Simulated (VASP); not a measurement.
# Gap of BiClO, level by level, part 3 of 6

How does the gap of BiClO depend on the functional? LASPH is on for some levels and off for others; the table marks which. The start is a cell from a database of measured crystal structures.

VASP 6.6.1, plane waves and PAW; the level of theory is named at each step.

So far, least gap on mesh and path (eV): step 2 (bands, level LDA, k 4×4×2) 2.48; step 3 (bands, level PBEsol, k 4×4×2) 2.52; step 4 (bands, level r2SCAN, k 4×4×2) 3.03.

## Step 5: Bands with TB-mBJ, k 4×4×2

This step: TB-mBJ; plane waves and PAW (Bi_d, Cl, O) (VASP 6.6.1).

TB-mBJ is a local potential fitted to gaps: it costs far less than a hybrid but gives no energy.

File INCAR:

```
SYSTEM = BiClO
PREC = Accurate
ENCUT = 520
EDIFF = 1E-06
NELM = 150
ISMEAR = 0
SIGMA = 0.02
LREAL = .FALSE.
ALGO = Normal
METAGGA = MBJ
LASPH = .TRUE.
NBANDS = 44
LORBIT = 11
LWAVE = .FALSE.
LCHARG = .FALSE.
KPAR = 4
NCORE = 2
```

File POSCAR:

```
BiClO
1.0
    3.8855100000      0.0000000000      0.0000000000
    0.0000000000      3.8855100000      0.0000000000
    0.0000000000      0.0000000000      7.3489000000
Bi Cl O
2 2 2
Direct
    0.5000000000      0.0000000000      0.3290400000
    0.0000000000      0.5000000000      0.6709600000
    0.0000000000      0.5000000000      0.1472000000
    0.5000000000      0.0000000000      0.8528000000
    0.0000000000      0.0000000000      0.5000000000
    0.5000000000      0.5000000000      0.5000000000
```

File KPOINTS:

```
Automatic mesh
0
Gamma
4 4 2
0 0 0
```

File KPOINTS_OPT:

```
Line mode
16
Line-mode
Reciprocal
  0.00000000   0.00000000   0.00000000 GAMMA
  0.00000000   0.50000000   0.00000000 X

  0.00000000   0.50000000   0.00000000 X
  0.50000000   0.50000000   0.00000000 M

  0.50000000   0.50000000   0.00000000 M
  0.00000000   0.00000000   0.00000000 GAMMA

  0.00000000   0.00000000   0.00000000 GAMMA
  0.00000000   0.00000000   0.50000000 Z

  0.00000000   0.00000000   0.50000000 Z
  0.00000000   0.50000000   0.50000000 R

  0.00000000   0.50000000   0.50000000 R
  0.50000000   0.50000000   0.50000000 A

  0.50000000   0.50000000   0.50000000 A
  0.00000000   0.00000000   0.50000000 Z

  0.00000000   0.50000000   0.00000000 X
  0.00000000   0.50000000   0.50000000 R

  0.50000000   0.50000000   0.00000000 M
  0.50000000   0.50000000   0.50000000 A
```

PAW data sets: Bi_d, Cl and O (PBE family, release 64).

Launch:

```console
> mpirun -np 8 vasp_std
```

Numbers of over 12 decimals in the logs are rounded to 6 here.

What it wrote:

```text
[... set-up lines as in an earlier step ...]
 entering main loop
       N       E                     dE             d eps       ncg     rms          rms(c)
DAV:   1     0.316031506282E+04    0.31603E+04   -0.26774E+04  1056   0.146E+03
DAV:   2     0.256448687830E+04   -0.59583E+03   -0.55941E+03  1072   0.422E+02
DAV:   3     0.246875475419E+04   -0.95732E+02   -0.92545E+02  1224   0.168E+02
DAV:   4     0.246384309309E+04   -0.49117E+01   -0.48786E+01  1280   0.395E+01
[...]
DAV:   8     0.246533110682E+04    0.45819E+00   -0.35968E+00  1120   0.844E+00    0.166E+01
DAV:   9     0.246793892607E+04    0.26078E+01   -0.44752E+00  1220   0.103E+01    0.170E+01
DAV:  10     0.247618528013E+04    0.82464E+01   -0.96077E+00  1156   0.144E+01    0.285E+01
[... 130 further cycles ...]
DAV: 141     0.247161211075E+04   -0.18357E+02   -0.36771E+02  1368   0.568E+02    0.168E+02
DAV: 142     0.248827350992E+04    0.16661E+02   -0.23865E+02  1220   0.981E+01    0.919E+01
DAV: 143     0.250195939071E+04    0.13686E+02   -0.15403E+02  1576   0.139E+02    0.471E+01
DAV: 144     0.249810706663E+04   -0.38523E+01   -0.23444E+02  1220   0.956E+01    0.546E+01
[...]
DAV: 148     0.249535656100E+04   -0.92106E+01   -0.37499E+02  1128   0.137E+02    0.141E+02
DAV: 149     0.249997573935E+04    0.46192E+01   -0.14367E+02  1160   0.136E+02    0.121E+02
DAV: 150     0.249734981532E+04   -0.26259E+01   -0.39894E+02  1340   0.117E+02
 -----------------------------------------------------------------------------
|                                                                             |
|           W    W    AA    RRRRR   N    N  II  N    N   GGGG   !!!           |
|           W    W   A  A   R    R  NN   N  II  NN   N  G    G  !!!           |
|           W    W  A    A  R    R  N N  N  II  N N  N  G       !!!           |
|           W WW W  AAAAAA  RRRRR   N  N N  II  N  N N  G  GGG   !            |
|           WW  WW  A    A  R   R   N   NN  II  N   NN  G    G                |
|           W    W  A    A  R    R  N    N  II  N    N   GGGG   !!!           |
|                                                                             |
|     The electronic self-consistency was not achieved in the given           |
|     number of steps (NELM). The forces and other quantities evaluated       |
|     might not be reliable so examine the results carefully. If you find     |
|     spurious results, we suggest increasing NELM, if you were close to      |
|     convergence or switching to a different ALGO or adjusting the           |
|     density mixing parameters otherwise.                                    |
|                                                                             |
 -----------------------------------------------------------------------------

   1 F= 0.24973498E+04 E0= 0.24973498E+04  d E =-.450587E-34
 Start KPOINTS_OPT (optional k-point list driver)
k-point batch [1-12\144]
       N       E                     dE             ncg
DAV:   1     0.901437876246E+04    0.28535E+04     1544
DAV:   2     0.139761804628E+04   -0.76168E+04     1308
DAV:   3    -0.168676201956E+03   -0.15663E+04     1624
DAV:   4    -0.298371865740E+03   -0.12970E+03     1600
[...]
DAV:  13    -0.307540336664E+03   -0.58911E-05     1376
DAV:  14    -0.307540337843E+03   -0.11794E-05     1224
DAV:  15    -0.307540338206E+03   -0.36328E-06     1224
[...]
k-point batch [133-144\144]
       N       E                     dE             ncg
DAV:   1     0.879291062496E+04   -0.15872E+05     1556
DAV:   2     0.120840839172E+04   -0.75845E+04     1308
DAV:   3    -0.275780339889E+03   -0.14842E+04     1696
DAV:   4    -0.382303441185E+03   -0.10652E+03     1552
[...]
DAV:  12    -0.390160208930E+03   -0.19583E-04     1608
DAV:  13    -0.390160213691E+03   -0.47610E-05     1440
DAV:  14    -0.390160214562E+03   -0.87109E-06     1216
```

Wall time 2.9 min (8 MPI ranks of Intel Xeon 6975P-C (Granite Rapids), shared host); peak memory 1.7 GiB.

Parts of OUTCAR (step 5):

```text
 k-point     1 :       0.0000    0.0000    0.0000
  band No.  band energies     occupation
    ...
     24       9.3728      2.00000
     25       9.5135      2.00000
     26       9.5180      2.00000
     27       9.6398      2.00000
     28      10.1229      2.00000
     29      15.0218      0.00000
     30      15.0380      0.00000
     31      15.5610      0.00000
     32      16.4350      0.00000
     33      16.7445      0.00000
    ...

  Total     -377.2385484   -377.2385484   -306.5740316      0.0000000      0.0000000     -0.0000000
  in kB    -5447.6380873  -5447.6380873  -4427.1837491      0.0000000      0.0000000     -0.0000000
  external PRESSURE =   -5107.4866412 kB  Pullay stress =       0.0000000 kB

 POSITION                                       TOTAL-FORCE (eV/Angst)
 -----------------------------------------------------------------------------------
      1.94276      0.00000      2.41808        -0.000000      0.000000     24.612124
      0.00000      1.94276      4.93082        -0.000000     -0.000000    -24.612124
      0.00000      1.94276      1.08176         0.000000      0.000000     -0.875163
      1.94276      0.00000      6.26714        -0.000000      0.000000      0.875163
      0.00000      0.00000      3.67445        -0.000000      0.000000      0.000000
      1.94276      1.94276      3.67445        -0.000000      0.000000      0.000000
 -----------------------------------------------------------------------------------
    total drift:                                0.000000      0.000000      0.000000

  FREE ENERGIE OF THE ION-ELECTRON SYSTEM (eV)
  ---------------------------------------------------
  free  energy   TOTEN  =      2497.3498153195 eV

  energy  without entropy=     2497.3498153195  energy(sigma->0) =     2497.34981532

[... 9 parts as in an earlier step ...]

[... 10 further parts left out ...]
[key lines of the parts left out:]
E-fermi :  10.6575
```

The electronic loop ended without reaching EDIFF, so its numbers are not used.

## Step 6: Bands with AM05, k 4×4×2

This step: AM05; plane waves and PAW (Bi_d, Cl, O) (VASP 6.6.1).

AM05 is built from the electron gas and the surface model, and does well on lattice constants.

Edit INCAR of step 5 so:

```diff
@@ -4,3 +4,3 @@
 EDIFF = 1E-06
-NELM = 150
+NELM = 100
 ISMEAR = 0
@@ -9,4 +9,3 @@
 ALGO = Normal
-METAGGA = MBJ
-LASPH = .TRUE.
+GGA = AM
 NBANDS = 44
```

POSCAR is that of step 5.

KPOINTS is that of step 5.

KPOINTS_OPT is that of step 5.

Launch:

```console
> mpirun -np 8 vasp_std
```

What it wrote:

```text
[... set-up lines as in an earlier step ...]
 entering main loop
       N       E                     dE             d eps       ncg     rms          rms(c)
DAV:   1     0.664401515084E+03    0.66440E+03   -0.26883E+04  1056   0.147E+03
DAV:   2     0.667698940847E+02   -0.59763E+03   -0.56128E+03  1088   0.426E+02
DAV:   3    -0.283855480214E+02   -0.95155E+02   -0.91989E+02  1240   0.168E+02
DAV:   4    -0.331280639642E+02   -0.47425E+01   -0.47125E+01  1272   0.392E+01
[...]
DAV:  12    -0.294108105955E+02   -0.18142E-04   -0.13684E-04  1224   0.812E-02    0.890E-03
DAV:  13    -0.294108121881E+02   -0.15926E-05   -0.15807E-05  1292   0.180E-02    0.445E-03
DAV:  14    -0.294108123816E+02   -0.19348E-06   -0.18980E-06   968   0.663E-03
   1 F= -.29410812E+02 E0= -.29410812E+02  d E =-.127907E-31
 Start KPOINTS_OPT (optional k-point list driver)
k-point batch [1-12\144]
       N       E                     dE             ncg
DAV:   1     0.378026870345E+04   -0.23806E+04     1056
DAV:   2    -0.323944408954E+04   -0.70197E+04     1072
DAV:   3    -0.436976458045E+04   -0.11303E+04     1212
DAV:   4    -0.442894742061E+04   -0.59183E+02     1288
DAV:   5    -0.443088691068E+04   -0.19395E+01     1388
DAV:   6    -0.443094197382E+04   -0.55063E-01     1376
DAV:   7    -0.443094530261E+04   -0.33288E-02     1548
DAV:   8    -0.443094531832E+04   -0.15712E-04     1300
DAV:   9    -0.443094531859E+04   -0.26791E-06      820
[...]
k-point batch [133-144\144]
       N       E                     dE             ncg
DAV:   1     0.352051229337E+04   -0.21145E+05     1064
DAV:   2    -0.341683258284E+04   -0.69373E+04     1064
DAV:   3    -0.450524593878E+04   -0.10884E+04     1264
DAV:   4    -0.455601015626E+04   -0.50764E+02     1276
DAV:   5    -0.455778483341E+04   -0.17747E+01     1584
DAV:   6    -0.455780704620E+04   -0.22213E-01     1408
DAV:   7    -0.455780763968E+04   -0.59348E-03     1584
DAV:   8    -0.455780764833E+04   -0.86471E-05     1360
DAV:   9    -0.455780764851E+04   -0.17946E-06      872
```

It took 44 s on 8 MPI ranks; peak memory 1.6 GiB; 5.7 min of CPU time.

From OUTCAR (step 6):

```text
  Total        0.2879274      0.2879274      0.5942586      0.0000000      0.0000000      0.0000000
  in kB        4.1579113      4.1579113      8.5815873      0.0000000      0.0000000      0.0000000
  external PRESSURE =       5.6324700 kB  Pullay stress =       0.0000000 kB

 POSITION                                       TOTAL-FORCE (eV/Angst)
 -----------------------------------------------------------------------------------
      1.94276      0.00000      2.41808         0.000000     -0.000000     -0.075720
      0.00000      1.94276      4.93082        -0.000000     -0.000000      0.075720
      0.00000      1.94276      1.08176        -0.000000      0.000000      0.094212
      1.94276      0.00000      6.26714        -0.000000     -0.000000     -0.094212
      0.00000      0.00000      3.67445        -0.000000      0.000000      0.000000
      1.94276      1.94276      3.67445        -0.000000     -0.000000      0.000000
 -----------------------------------------------------------------------------------
    total drift:                                0.000000      0.000000      0.000000

  FREE ENERGIE OF THE ION-ELECTRON SYSTEM (eV)
  ---------------------------------------------------
  free  energy   TOTEN  =       -29.4108123816 eV

  energy  without entropy=      -29.4108123816  energy(sigma->0) =      -29.41081238

[... 2 parts as in an earlier step ...]

[... 1 further part left out ...]
[key lines of the parts left out:]
E-fermi :   4.8321
```

Electronic bands along the path, in eV, zero at the valence-band top; v1 is the highest filled band, c1 the lowest empty one:

| point | v4 | v3 | v2 | v1 | c1 | c2 | c3 | c4 |
| --- | --- | --- | --- | --- | --- | --- | --- | --- |
| Γ | -1.06 | -1.06 | -0.99 | -0.78 | 3.07 | 3.76 | 5.31 | 5.31 |
| 0.47 of the way | -1.06 | -0.55 | -0.42 | -0.35 | 4.24 | 4.56 | 4.79 | 5.04 |
| X | -0.92 | -0.92 | -0.09 | -0.09 | 4.59 | 4.59 | 5.22 | 5.22 |
| 0.53 of the way | -1.05 | -1.05 | -0.71 | -0.71 | 4.52 | 4.52 | 5.48 | 5.48 |
| M | -0.72 | -0.72 | -0.66 | -0.66 | 4.09 | 4.09 | 5.83 | 5.83 |
| 0.53 of the way | -0.85 | -0.60 | -0.44 | -0.38 | 3.94 | 4.99 | 5.03 | 5.64 |
| Γ | -1.06 | -1.06 | -0.99 | -0.78 | 3.07 | 3.76 | 5.31 | 5.31 |
| 0.47 of the way | -0.93 | -0.93 | -0.77 | -0.56 | 2.84 | 3.41 | 5.32 | 5.32 |
| Z | -0.79 | -0.79 | -0.40 | -0.39 | 2.58 | 2.95 | 5.32 | 5.32 |
| 0.53 of the way | -0.82 | -0.80 | -0.61 | -0.14 | 4.19 | 4.44 | 5.13 | 5.20 |
| R | -0.71 | -0.71 | -0.08 | -0.08 | 4.39 | 4.39 | 5.30 | 5.30 |
| 0.47 of the way | -0.91 | -0.91 | -0.59 | -0.59 | 4.08 | 4.08 | 5.73 | 5.73 |
| A | -1.41 | -1.41 | -0.66 | -0.66 | 4.48 | 4.48 | 6.06 | 6.06 |
| 0.53 of the way | -0.97 | -0.78 | -0.52 | -0.41 | 3.55 | 4.71 | 5.15 | 5.65 |
| Z | -0.79 | -0.79 | -0.40 | -0.39 | 2.58 | 2.95 | 5.32 | 5.32 |
| jump to X | -0.92 | -0.92 | -0.09 | -0.09 | 4.59 | 4.59 | 5.22 | 5.22 |
| 0.47 of the way | -0.82 | -0.82 | -0.09 | -0.09 | 4.50 | 4.50 | 5.25 | 5.25 |
| R | -0.71 | -0.71 | -0.08 | -0.08 | 4.39 | 4.39 | 5.30 | 5.30 |
| jump to M | -0.72 | -0.72 | -0.66 | -0.66 | 4.09 | 4.09 | 5.83 | 5.83 |
| 0.47 of the way | -1.00 | -1.00 | -0.66 | -0.66 | 4.26 | 4.26 | 5.94 | 5.94 |
| A | -1.41 | -1.41 | -0.66 | -0.66 | 4.48 | 4.48 | 6.06 | 6.06 |

Of the projections kept (Bi, Cl, O), the largest for each band there; the rest of the weight can lie on other orbitals:

| point | v4 | v3 | v2 | v1 | c1 | c2 | c3 | c4 |
| --- | --- | --- | --- | --- | --- | --- | --- | --- |
| Γ | Cl 0.62 | Cl 0.62 | Cl 0.63 | O 0.53 | Bi 0.75 | Bi 0.70 | Bi 0.74 | Bi 0.74 |
| X | Cl 0.70 | Cl 0.70 | Cl 0.43 | Cl 0.43 | Bi 0.56 | Bi 0.56 | Bi 0.80 | Bi 0.80 |
| M | Cl 0.72 | Cl 0.72 | O 0.98 | O 0.98 | Bi 0.67 | Bi 0.67 | Bi 0.68 | Bi 0.68 |
| Γ | Cl 0.62 | Cl 0.62 | Cl 0.63 | O 0.53 | Bi 0.75 | Bi 0.70 | Bi 0.74 | Bi 0.74 |
| Z | Cl 0.89 | Cl 0.89 | Cl 0.88 | O 0.66 | Bi 0.79 | Bi 0.87 | Bi 0.78 | Bi 0.78 |
| R | Cl 0.54 | Cl 0.54 | Cl 0.52 | Cl 0.52 | Bi 0.59 | Bi 0.59 | Bi 0.78 | Bi 0.78 |

The gap is 2.58 eV, indirect. Against LDA that is +0.10 eV; the cost is about the same.

## Step 7: Starting orbitals for the hybrid

This step: PBEsol; plane waves and PAW (Bi_d, Cl, O) (VASP 6.6.1).

A hybrid converges badly from random orbitals, so a cheap semilocal run writes a WAVECAR on the same mesh first.

File INCAR:

```
SYSTEM = BiClO
PREC = Accurate
ENCUT = 520
EDIFF = 1E-05
NELM = 100
ISMEAR = 0
SIGMA = 0.02
LREAL = .FALSE.
ALGO = Normal
GGA = PS
NBANDS = 34
LORBIT = 11
LWAVE = .TRUE.
LCHARG = .FALSE.
KPAR = 4
NCORE = 2
```

POSCAR is that of step 6.

KPOINTS is that of step 6.

Launch:

```console
> mpirun -np 8 vasp_std
```

What it wrote:

```text
[... set-up lines as in an earlier step ...]
 entering main loop
       N       E                     dE             d eps       ncg     rms          rms(c)
DAV:   1     0.686881212371E+03    0.68688E+03   -0.28442E+04   816   0.192E+03
DAV:   2     0.716429683492E+02   -0.61524E+03   -0.59990E+03   872   0.520E+02
DAV:   3    -0.294469687947E+02   -0.10109E+03   -0.99320E+02  1012   0.208E+02
[... 3 lines left out ...]
DAV:   7    -0.308862229965E+02    0.10065E+00   -0.29798E+00   874   0.967E+00    0.312E+00
DAV:   8    -0.308744507354E+02    0.11772E-01   -0.61296E-01   930   0.435E+00    0.131E+00
DAV:   9    -0.308589239798E+02    0.15527E-01   -0.73946E-02  1118   0.216E+00    0.463E-01
DAV:  10    -0.308593607687E+02   -0.43679E-03   -0.16949E-02   934   0.100E+00    0.103E-01
DAV:  11    -0.308594068864E+02   -0.46118E-04   -0.96543E-04  1064   0.220E-01    0.459E-02
DAV:  12    -0.308594391394E+02   -0.32253E-04   -0.15775E-04   926   0.813E-02    0.135E-02
DAV:  13    -0.308594389648E+02    0.17462E-06   -0.11902E-05   484   0.269E-02
   1 F= -.30859439E+02 E0= -.30859439E+02  d E =-.641089E-26
 writing wavefunctions
```

Run time: 5.6 s. Hardware: 8 MPI ranks; peak memory 1.4 GiB.

From OUTCAR (step 7):

```text
   k-points           NKPTS =     12   k-points in BZ     NKDIM =     12   number of bands    NBANDS=     34

   NELECT =      56.0000    total number of electrons

 E-fermi :   4.7555

 k-point     1 :       0.0000    0.0000    0.0000
  band No.  band energies     occupation
    ...
     24       3.2242      2.00000
     25       3.6214      2.00000
     26       3.6214      2.00000
     27       3.6932      2.00000
     28       3.9086      2.00000
     29       7.7113      0.00000
     30       8.4186      0.00000
     31       9.9817      0.00000
     32       9.9817      0.00000
     33      11.8496      0.00000
    ...

  Total       -0.1616480     -0.1616480      0.0438506      0.0000000     -0.0000000      0.0000000
  in kB       -2.3343307     -2.3343307      0.6332393      0.0000000     -0.0000000      0.0000000
  external PRESSURE =      -1.3451407 kB  Pullay stress =       0.0000000 kB

 POSITION                                       TOTAL-FORCE (eV/Angst)
 -----------------------------------------------------------------------------------
      1.94276      0.00000      2.41808         0.000000      0.000000     -0.150471
      0.00000      1.94276      4.93082         0.000000      0.000000      0.150471
      0.00000      1.94276      1.08176         0.000000      0.000000      0.071718
      1.94276      0.00000      6.26714         0.000000      0.000000     -0.071718
      0.00000      0.00000      3.67445         0.000000      0.000000      0.000000
      1.94276      1.94276      3.67445         0.000000     -0.000000      0.000000
 -----------------------------------------------------------------------------------
    total drift:                                0.000000      0.000000      0.000000

  FREE ENERGIE OF THE ION-ELECTRON SYSTEM (eV)
  ---------------------------------------------------
  free  energy   TOTEN  =       -30.8594389648 eV

  energy  without entropy=      -30.8594389648  energy(sigma->0) =      -30.85943896

[... 8 parts as in an earlier step ...]

[... 8 further parts left out ...]
```

The gap is read at the computed k points alone, so it is an upper bound if they miss the band edges.

A gap read on the k-mesh alone can miss the band edges.

Numbers from this step:

* SCF cycles: 13
* bands: 34
* free energy (TOTEN): -30.86 eV
* Fermi energy: 4.755 eV
* pressure: -0.1345 GPa
* valence top at k: 0.5, 0, 0.5
* least direct gap at k: 0, 0, 0.5
* gap on the k-mesh: 2.604 eV
* least direct gap on the k-mesh: 2.909 eV

Force by atom:

| atom | x (eV/Å) | y (eV/Å) | z (eV/Å) | size |
| --- | --- | --- | --- | --- |
| Bi1 | 0.000 | 0.000 | -0.150 | 0.150 |
| Bi2 | 0.000 | 0.000 | 0.150 | 0.150 |
| Cl3 | 0.000 | 0.000 | 0.072 | 0.072 |
| Cl4 | 0.000 | 0.000 | -0.072 | 0.072 |
| O5 | 0.000 | 0.000 | 0.000 | 0.000 |
| O6 | 0.000 | 0.000 | 0.000 | 0.000 |

## Mending the failed run

The band run in step 5 didn't reach self-consistency in the 150 steps that NELM allowed. Late in its longest cycle it stood at:

```text
DAV: 148     0.249535656100E+04   -0.92106E+01   -0.37499E+02  1128   0.137E+02    0.141E+02
DAV: 149     0.249997573935E+04    0.46192E+01   -0.14367E+02  1160   0.136E+02    0.121E+02
DAV: 150     0.249734981532E+04   -0.26259E+01   -0.39894E+02  1340   0.117E+02
```

VASP says so:

```text
 -----------------------------------------------------------------------------
|                                                                             |
|           W    W    AA    RRRRR   N    N  II  N    N   GGGG   !!!           |
|           W    W   A  A   R    R  NN   N  II  NN   N  G    G  !!!           |
|           W    W  A    A  R    R  N N  N  II  N N  N  G       !!!           |
|           W WW W  AAAAAA  RRRRR   N  N N  II  N  N N  G  GGG   !            |
|           WW  WW  A    A  R   R   N   NN  II  N   NN  G    G                |
|           W    W  A    A  R    R  N    N  II  N    N   GGGG   !!!           |
|                                                                             |
|     The electronic self-consistency was not achieved in the given           |
|     number of steps (NELM). The forces and other quantities evaluated       |
|     might not be reliable so examine the results carefully. If you find     |
|     spurious results, we suggest increasing NELM, if you were close to      |
|     convergence or switching to a different ALGO or adjusting the           |
|     density mixing parameters otherwise.                                    |
|                                                                             |
 -----------------------------------------------------------------------------
```

The new tries, beside the failed run:

| run | outcome | wall time |
| --- | --- | --- |
| first run | not converged after 150 cycles | 2.9 min |
| the same settings | not converged after 150 cycles | 4.8 min |
| gentler mixing of the density and more electronic steps | stopped with an error | 7.9 min |
| the data sets Bi_d_GW + Cl_GW + O_GW at 520 eV and more electronic steps | converged after 32 cycles | 2.2 min |

The first run was on 8 MPI ranks of Intel Xeon 6975P-C (Granite Rapids), shared host. The new runs used another build of VASP 6.6.1, on 8 MPI ranks of AMD EPYC (Zen 4) in a virtual machine, shared host. The input that worked differs from the first in these lines:

```diff
-NELM = 150
+NELM = 300
-NBANDS = 44
```

Started by `mpirun -np 8 vasp_std`, it ends with:

```text
DAV:  30     0.247175480167E+04    0.27700E-04   -0.81862E-09   456   0.145E-03    0.865E-05
DAV:  31     0.247175479445E+04   -0.72238E-05   -0.53413E-09   456   0.123E-03    0.913E-05
DAV:  32     0.247175479447E+04    0.19655E-07   -0.37875E-09   456   0.985E-04
   1 F= 0.24717548E+04 E0= 0.24717548E+04  d E =-.865105-170
```

Among its results: gap 3.592 eV. The run that converged has the data sets Bi_d_GW, Cl_GW and O_GW in place of Bi_d, Cl and O. Gentler mixing on the first data sets didn't help. The new run's energies have another zero than those of runs on the first data sets.

[end of part 3 of 6]

[Lines on the potential files, build, host, timing and source positions are cut from VASP's logs without a mark.]

[Logs are printed without paths, hosts, clocks, repeated set-up lines and the standing remarks that a program may print on its own settings, such as how far it seeks lower states.]

[Hosts, paths, dates, database ids (printed as entryN), source tags and the programs' standing remarks are cut or masked in the printed files.]

[In band tables of VASP the shares of atoms and orbitals are scaled to a sum of 1 inside the atoms' spheres.]
